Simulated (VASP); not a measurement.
Here is a VASP 6.6.1 calculation.

Contents of INCAR:

```
SYSTEM = AgCl
PREC = Accurate
ENCUT = 520
EDIFF = 1E-8
ISMEAR = 0
SIGMA = 0.01
LREAL = .FALSE.
LASPH = .TRUE.
NELM = 80
ALGO = Normal
ISIF = 2
LWAVE = .FALSE.
LCHARG = .FALSE.
METAGGA = R2SCAN
LMIXTAU = .TRUE.
LCALCEPS = .TRUE.
```

KPOINTS

```
regular mesh
0
G
  6 6 6
  0 0 0
```

The input POSCAR:

```
AgCl
1.0
    0.0000000000      2.9932645783      2.9932645783
    2.9932645783      0.0000000000      2.9932645783
    2.9932645783      2.9932645783      0.0000000000
Ag Cl
1 1
Direct
    0.0000000000      0.0000000000      0.0000000000
    0.2500000000      0.2500000000      0.2500000000
```

Potentials or basis: VASP PAW PBE potentials, release 64 (Ag, Cl).

Run with:

```bash
$ cat potpaw_PBE.64/Ag/POTCAR potpaw_PBE.64/Cl/POTCAR > POTCAR
$ mpirun -np 1 vasp_std > vasp.out
```

(1) Predict the electronic dielectric tensor (diagonal).

(2) Estimate the Born charges (mean of the diagonal).

(3) Predict the band gap on the k mesh.

Answers

(1) 3.47.

(2) Ag +1.21; Cl -1.21 e.

(3) 1.60 eV.

Caveat: the structure was generated, so it needn't be the stable form of AgCl.

Cost: the VASP run behind this (2 atoms in its input) needed 32 min on one MPI rank of Intel Xeon 8259CL. The host was shared, so the time is rough.

Refining the calculation:

The output of the VASP run above holds a warning:

```
One or more components of EFIELD_PEAD are too large for comfort. In
all probability, you are too near to the onset of Zener tunneling.
Possible SOLUTIONS:
) Choose a smaller electric field.
) Use a less dense grid of k-points.
```

The finite field is too strong for this gap and k mesh. Near the onset of Zener tunnelling the polarised state is no longer stable, and the response needn't be linear. A weaker field also needs a tight EDIFF, as the signal shrinks with it.

The run was repeated with this line in the INCAR, and nothing else changed:

```
EFIELD_PEAD = 0.002 0.002 0.002
```

The warning no longer appears.

|  | first run | second run |
| --- | --- | --- |
| electronic dielectric constant, mean of the diagonal | 3.47 | 3.45 |
| largest Born charge in size, mean of the diagonal (e) | 1.21 | 1.32 |

With the change the largest Born charge rises by 0.11 e. The weaker field's signal is nearer the noise of the electronic convergence, so the difference is a guide to the uncertainty rather than a correction.

Both runs used VASP 6.6.1, the later one in a build with local bug fixes that don't change this comparison. The second took 16 min on one core of an Intel Xeon Platinum 8375C, on a shared host.
